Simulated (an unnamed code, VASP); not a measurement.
# Te2W in two plane-wave programs, part 2 of 2

One calculation is typed for both programs; each brings its own data sets. How far apart do they land? The cell is taken from a series of runs on this material, whose earlier steps may have relaxed, scaled, displaced or heated it; both programs get it as it stands.

VASP 6.6.1 and the unnamed code.

So far: Set-up; VASP: zone-centre phonons, LDA.

### 3. The unnamed code: zone-centre phonons, LDA

Level of this step: the unnamed code beside VASP: Kohn-Sham DFT, plane waves, LDA (unnamed code).

The unnamed code runs on its PAW soft_1 files.

The same cell, functional (in two slightly different forms), mesh and smearing now go to the unnamed code, which takes its cutoff from its data sets.

Contents of input.yaml:

```yaml
crystal:
  lattice:
    - [3.4485297149, 0.0, 0.0]
    - [-1.7242648574, 2.9569448899, 0.0]
    - [0.0, 0.0, 30.424]
  atoms:
    - { symbol: W, position: [0.0, 0.0, 0.328687878] }
    - { symbol: Te, position: [0.3344553214, 0.6689106428, 0.3894541914] }
    - { symbol: Te, position: [0.6655446786, 0.3310893572, 0.2679215646] }
  periodic: [true, true, false]
kpoints:
  mp_grid: { grid: [15, 15, 1] }
hamiltonian:
  xc: lda
  pseudopotentials: { kind: paw, paw: { folder: soft_1 }, xc_functional: pbe }
scf:
  occupations: { method: methfessel_paxton, width: 0.2 }
output:
  eigenvalues: true
phonons:
  method: dfpt
```

Launch:

```bash
> dft run input.yaml --threads 4 --pin off --max-ram 16384MiB --backend cpu --events-out ev --progress --plain --runs-dir out
```

Numbers of over 12 decimals in the logs are rounded to 6 here.

Log:

```text
Warning: crystal.symmetry: narrowed to the stabiliser of the run's FFT grids — unitary ops 4 → 2. A phonons.method: dfpt run fills in the rows of the dynamical matrix that it does not solve by its symmetry operations, which is exact only for operations that map its FFT grids onto themselves: filled in by any other, the frequencies could depend on the order in which like atoms are typed, or, by more than the grids' own error, on where the crystal sits among the grids' points. Excluded: 2 operations. The run can therefore solve more perturbations, solve them on more k-points, or both, and cost more. [rest of the remark cut]
Engine: dft, aarch64-unknown-linux-gnu
Pseudopotentials: kind: paw
Pseudopotential: W, paw, valence charge 14, recommended cutoff 420 eV (normal), soft_1/W.paw
Pseudopotential: Te, paw, valence charge 16, recommended cutoff 420 eV (normal), soft_1/Te.paw
Functional definition: SPW92
  exchange = slater_x
  correlation = pw_c
Crystal: 3 atoms, lattice volume = 310.237 Å³
Basis set: ecut = 420 eV, 6045 PW (Γ), exchange–correlation on 48×48×432 points (8 copies of the dense FFT grid, shifted against one another)
Bands: 28, of which v1, the nominal top of the filled ones, is band 23 counted from 1 (22 counted from 0)
Symmetry: 4 space group operations
k-points: 64 of 225 (irreducible under 2 space group operations, time reversal used)
Non-local potential: W, projectors of the file, l = 0: 3, l = 1: 2, l = 2: 2, l = 3: 1
Non-local potential: Te, projectors of the file, l = 0: 2, l = 1: 2, l = 2: 2, l = 3: 1
PAW form: soft (Blöchl's): semilocal exchange-correlation on the pseudo side does not see the compensation charge
PAW frozen core: W, regenerated for the run's functional, and the local potential with it (the file was generated under x = pbe(κ = 0.804, μ = 0.219515), c = pbe(β = 0.066725))
PAW frozen core: Te, regenerated for the run's functional, and the local potential with it (the file was generated under x = pbe(κ = 0.804, μ = 0.219515), c = pbe(β = 0.066725))
PAW one-centre angular grid: W, 590 points (default); XC on 64 Gauss nodes
PAW one-centre angular grid: Te, 590 points (default); XC on 64 Gauss nodes
Initial density: superposition of atomic densities (neutral atoms: chi_scale 0, normalization atom)
Initial wavefunctions: pseudopotential atomic-orbital guess
Functional: x = slater, c = lda
SCF iter   1: F=—  HF=-23785.382760 eV  |F-HF|=—  |Δ(HF+E_count)|=         —  Δρ=1.48e-2  dr2=3.47e0  ethr=3.10e-3  ⟨swp⟩=16.0  Hψ=14016  notcnv=0
preconditioner: auto → LDOS  [metal: Δε(μ)=0.130 eV  Ē_g=7.802 eV  σ=0.200 eV  W_gap=0.47  n_scr=18 (ndim 8)  ℏωp=8.9 eV  f_vac=0.736  D(μ)=0.72/eV (n_scr^D=6)  β→1.0]
SCF iter   2: F=—  HF=-23785.864317 eV  |F-HF|=—  |Δ(HF+E_count)|=   4.82e-1  S|Δr|=    0.00e0  Δρ=2.03e-2  dr2=8.46e0  ethr=3.10e-3  ⟨swp⟩=5.5  Hψ=5214  notcnv=0  defer=3  recentre
SCF iter   3: F=—  HF=-23784.854324 eV  |F-HF|=—  |Δ(HF+E_count)|=    1.01e0  S|Δr|=    0.00e0  Δρ=4.70e-3  dr2=3.38e-1  ethr=3.10e-3  ⟨swp⟩=5.2  Hψ=5583  notcnv=0  defer=2
SCF iter   4: F=—  HF=-23784.805629 eV  |F-HF|=—  |Δ(HF+E_count)|=   4.87e-2  S|Δr|=    0.00e0  Δρ=6.06e-4  dr2=1.26e-3  ethr=7.35e-4  ⟨swp⟩=2.7  Hψ=3186  notcnv=0  defer=8
SCF iter   5: F=—  HF=-23784.805058 eV  |F-HF|=—  |Δ(HF+E_count)|=   5.71e-4  S|Δr|=    0.00e0  Δρ=1.62e-4  dr2=5.21e-5  ethr=2.74e-6  ⟨swp⟩=4.5  Hψ=4838  notcnv=0  defer=8
SCF iter   6: F=—  HF=-23784.805047 eV  |F-HF|=—  |Δ(HF+E_count)|=   1.08e-5  S|Δr|=    0.00e0  Δρ=4.17e-5  dr2=2.92e-6  ethr=1.13e-7  ⟨swp⟩=3.6  Hψ=4187  notcnv=0  defer=8
SCF iter   7: F=—  HF=-23784.805042 eV  |F-HF|=—  |Δ(HF+E_count)|=   5.61e-6  S|Δr|=    0.00e0  Δρ=1.45e-5  dr2=1.05e-6  ethr=6.34e-9  ⟨swp⟩=3.8  Hψ=4331  notcnv=0  defer=8
SCF iter   8: F=—  HF=-23784.805042 eV  |F-HF|=—  |Δ(HF+E_count)|=   1.24e-7  S|Δr|=    0.00e0  Δρ=1.78e-6  dr2=1.17e-8  ethr=2.28e-9  ⟨swp⟩=3.9  Hψ=4282  notcnv=0  defer=8
SCF iter   9: F=—  HF=-23784.805042 eV  |F-HF|=—  |Δ(HF+E_count)|=   2.86e-8  S|Δr|=    0.00e0  Δρ=6.07e-7  dr2=1.01e-9  ethr=2.55e-11  ⟨swp⟩=3.8  Hψ=4404  notcnv=0  defer=8
SCF iter  10: F=—  HF=-23784.805042 eV  |F-HF|=—  |Δ(HF+E_count)|=   3.59e-9  S|Δr|=    0.00e0  Δρ=1.33e-7  dr2=1.93e-10  ethr=2.19e-12  ⟨swp⟩=3.9  Hψ=4137  notcnv=0  defer=8
SCF iter  11: F=-23784.805042 eV  HF=-23784.805042 eV  |F-HF|=4.00e-11  |Δ(HF+E_count)|=   2.34e-9  S|Δr|=    0.00e0  Δρ=2.18e-8  dr2=2.05e-12  ethr=1.00e-12  ⟨swp⟩=17.5  Hψ=17212  notcnv=0
SCF 1 converged in 11 iterations: F = -23784.805042 eV  dr2 = 2.05e-12
  greatest PAW one-centre occupation: 0.999 electrons in one spin orbital (limit 2), on the W atom at site 0 (counted from 0), in its partial waves of l = 0
DFPT response loops at Γ: preconditioner auto → none (partly filled bands, converged f_vac=0.741); β = 0.50; Broyden in place of MSR1
SCF converged after 11 iterations
Stability not checked: this state was not tested for a lower state beside it, because cold or Methfessel-Paxton smearing, or corrected tetrahedra, fill the levels in a way that the test cannot read (fill_not_monotonic; see scf.lower_state_search)
Free energy (F): -23784.805042 eV
Harris-Foulkes:  -23784.805042 eV  (|F-HF|=4.00e-11)
Internal energy: -23784.809158 eV  (E = F + TS)
E sigma→0 (E₀):  -23784.806071 eV
Entropy (-TS):   0.004117 eV (1.372 meV/atom)
Fermi energy:    -4.236285 eV
--- Per-component energies (eV) ---
  E_band       = -1417.158303
  E_kinetic    = 773.168679
  E_local      = -111279.932604  (includes V_loc(G=0)·N_el)
  E_nonlocal   = 125.200383
  E_hartree    = 55184.604604
  E_xc         = -510.573386
  E_vxc        = -437.693697  (∫ρ·V_xc dr)
  E_paw        = -17363.993615  (= ΣΔE_a)
  E_vpaw       = -967.110469  (= ΣTr[D̂ρ^β])
  E_aug_tail   = 0.000292  (compensation charges beyond the density's cutoff)
  E_ewald      = 49285.075954
  E_core_change = 1.640534  (= ΣΔE_core)
  E_smearing   = 0.004117  (= −TS)
  E_closure    = 0.000000  (closes the sum)
  Σ components = -23784.805042   (vs F -23784.805042, Δ=0.00e0)
--- Band table (eV; the first three rows and the last of 64) ---
  k-point 0: bands = [... 19 lower, -6.8648, -5.7942, -4.9797, -4.8911, -2.8439, -2.7414, -0.9018 (-0.9028°), -0.5600, ... 1 higher]
  k-point 1: bands = [... 19 lower, -6.7178, -5.7989, -5.0993, -5.0491, -3.0587, -2.7889, -0.8051 (-0.8056°), -0.7540, ... 1 higher]
  k-point 2: bands = [... 19 lower, -6.6247, -5.9843, -5.4293, -5.3499, -3.5297, -2.7288, -1.6148 (-1.6148°), -0.6717, ... 1 higher]
  k-point 63: bands = [... 19 lower, -8.0986, -7.9031, -6.9932, -4.5262, -4.0750, -2.7669, -2.7294, -0.8080, ... 1 higher]
  ° read free of the cell's end (the report's vacuum.weakly_bound_levels)
--- Phonons (Γ-DFPT): 9 representative perturbations + reference, on 64 of 225 k-points (Σ response iterations 35) ---
  ASR residual: 6.477e-5 → 0.000e0 eV/Å²; symmetrization residual: 2.225e-5 eV/Å²
  The last average, over the group as it would stand without the narrowing to the FFT grids, took up to 2.743e-6 eV/Å² of the zone centre's force constants
  ASR residual per site (eV/Å²): 6.48e-5 1.68e-5 1.63e-5
  Γ frequencies (cm⁻¹): 0.00 0.00 0.00 118.63 119.04 152.95 154.87 169.88 218.14
  non-analytic LO–TO correction: not included (Born effective charges unavailable; polar crystals: no LO–TO splitting at Γ)
```

Elapsed: 2 min, on 4 threads of Arm Neoverse V2, shared host; peak memory 1.8 GiB.

In the SCF lines HF is the Harris–Foulkes energy and dr2 the Hartree energy of the density residual, in eV; the loop may stop once dr2 is under the threshold and the program's other checks hold. Hψ counts applications of the Hamiltonian.

### 4. Comparison

Known differences besides the potentials themselves: the two LDA forms differ slightly; the unnamed code cuts the interaction across the vacuum, VASP repeats the sheet with a dipole correction (LDIPOL); the data sets hold 46 valence electrons in the unnamed code (on its PAW soft_1 files) and 18 in VASP; the cutoff is 420 eV in the unnamed code and 600 eV in VASP; VASP's log shows a relativistic correction to its local exchange, the unnamed code's none. Total energies have different zeros and are not compared.

Compared:

```csv
quantity,unnamed code,VASP,difference
frequency 1 of the sorted lists (cm⁻¹),0.0,-27.7,+27.7
```

That frequency is where the two lists differ most. Here are all the zone-centre modes by rising frequency (cm⁻¹; imaginary ones negative). Three are rigid translations and should lie at zero:

```csv
program,modes
unnamed code,"0.0, 0.0, 0.0, 118.6, 119.0, 152.9, 154.9, 169.9, 218.1"
VASP,"-27.7, 0.0, 0.0, 118.6, 119.0, 152.3, 154.3, 171.3, 224.6"
```

Not compared: the zone-centre modes one by one (VASP has an acoustic mode far from zero). Where the cell holds vacuum, a pressure given here is an average over it and none of the material.

### 5. Results

```json
{
 "difference in frequency 1 of the sorted lists (zone-centre phonons, LDA)": "28 cm⁻¹"
}
```

The difference in frequency 1 of the sorted lists is 28 cm⁻¹ (zone-centre phonons, LDA). The data sets hold unlike numbers of valence electrons (46 in the unnamed code and 18 in VASP), so part of the differences may come from the potentials. What causes the difference of the zone-centre phonons, LDA pair stays open here. How closely two codes agree says nothing of how well the functional describes the real material.

### Correction: the dipole correction in a response run

The run discussed here is shown in an earlier part, not in this one.

The input of VASP's phonon run of Te2W at LDA combines linear response (IBRION = 8) with the dipole correction (LDIPOL). VASP doesn't warn of that, but in this version the combination can spoil the modes that move atoms along the normal. The modes show it: a free slab can be moved in any direction at no cost, so three of them must be zero, yet only two lie within 10 cm⁻¹ of zero.

The rerun leaves the dipole correction out. Changes to INCAR:

```diff
-LDIPOL = .TRUE.
-IDIPOL = 3
-DIPOL = 0.5 0.5 0.329
-LVHAR = .TRUE.
-KPAR = 2
+KPAR = 8
```

KPAR shares the k points among the ranks. Before and after:

| run | LDIPOL |
| --- | --- |
| first run | on |
| rerun | off |
| finite displacements | on |

The modes in cm⁻¹, with imaginary ones negative and each column sorted, so that a row need not be the same vibration throughout:

| no. | first run | rerun | finite displacements | unnamed code, unchanged |
| --- | --- | --- | --- | --- |
| 1 | -27.7 | -0.1 | 0.0 | 0.0 |
| 2 | 0.0 | 0.0 | 0.0 | 0.0 |
| 3 | 0.0 | 0.0 | 0.0 | 0.0 |
| 4 | 118.6 | 118.6 | 118.6 | 118.6 |
| 5 | 119.0 | 119.0 | 119.0 | 119.0 |
| 6 | 152.3 | 152.3 | 152.3 | 152.9 |
| 7 | 154.3 | 154.3 | 154.3 | 154.9 |
| 8 | 171.3 | 171.3 | 171.3 | 169.9 |
| 9 | 224.6 | 218.0 | 217.6 | 218.1 |

Finite displacements (IBRION = 6) are an independent check, and do work with the dipole correction. Row by row, the rerun and that check differ by at most 0.4 cm⁻¹. The first run was on 2 MPI ranks of Intel Xeon Platinum 8488C (Sapphire Rapids), shared host. The new runs used another build of VASP 6.6.1, on 8 MPI ranks of AMD EPYC (Zen 4) in a virtual machine, shared host.

Row by row, the first run and the rerun differ most at no. 1 (-27.7 against -0.1 cm⁻¹) and no. 9 (224.6 against 218.0 cm⁻¹). Row by row, the rerun and the unnamed code differ by at most 1.4 cm⁻¹. The new values replace the first ones. The other numbers above are still those of the first settings.

[Lines on the potential files, build, host, timing and source positions are cut from VASP's logs without a mark.]

[Logs are printed without paths, hosts, clocks, repeated set-up lines and the standing remarks that a program may print on its own settings, such as how far it seeks lower states.]

[Hosts, paths, dates, database ids (printed as entryN), source tags and the programs' standing remarks are cut or masked in the printed files.]

[VASP runs that did not converge can be left out without a line of their own.]
